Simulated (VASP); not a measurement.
Mg:

```xyz
1
Lattice="3.1218 -0.0159 -0.0113 1.5471 2.7115 -0.0113 1.5471 0.8932 2.5602" Properties=species:S:1:pos:R:3 pbc="T T T"
Mg    0.0000    0.0000    0.0000
```

This isn't the form of Mg at room conditions, which is hcp.

Base run:

| Item | Value |
| --- | --- |
| Program | VASP 6.6.1 |
| Functional | LDA |
| Potentials or basis | VASP PAW LDA potentials, release 64 (Mg_sv) |
| Cutoff | 750 eV |
| k mesh | 11 × 11 × 11, shifted |
| Occupations | fermi-dirac, width 0.1 eV |
| Spin | no spin polarisation |

Its results: band gap on the k mesh zero (bands 5 and 6 overlap by 2.27 eV); pressure -1.0 GPa.

Task: The run is repeated on the same cell with these changes: cutoff from 750 eV to 600 eV. What comes out?

Result: Band gap on the k mesh zero (bands 5 and 6 overlap by 2.26 eV); pressure -0.3 GPa.

Caveats: the cutoff is under 1.25 times the usual one of these potentials, so pressure, stress and relaxed cells hold a basis-set (Pulay) error (at least some runs).

A second look at the settings:

There is a fault in the input of one of the VASP runs behind these results (Mg, LDA, 11×11×11 mesh, Mg_sv). ENCUT = 600 eV leaves little margin over the default cutoff (ENMAX) of the Mg_sv potential. An incomplete basis shows most in the stress, where it acts as a false pressure (Pulay stress), and so also in a relaxed cell. The usual choice for stresses is about 1.3 times the largest ENMAX.

The run was repeated with this line in the INCAR, and nothing else changed:

```
ENCUT = 650
```

|  | first run | second run |
| --- | --- | --- |
| pressure (GPa) | -0.35 | -0.65 |

With the change the pressure falls by 0.30 GPa. As far as this setting goes, the second run's values are the better ones. The other settings and the input cell are as before, and weren't tested.

Both runs used VASP 6.6.1, the later one in a build with local bug fixes that don't change this comparison. The second took 59 s on one core of an Intel Xeon 6975P-C, on a shared host.

Launch command of the runs:

```sh
cat potpaw_LDA.64/Mg_sv/POTCAR > POTCAR
mpirun -np 1 vasp_std > vasp.out
```
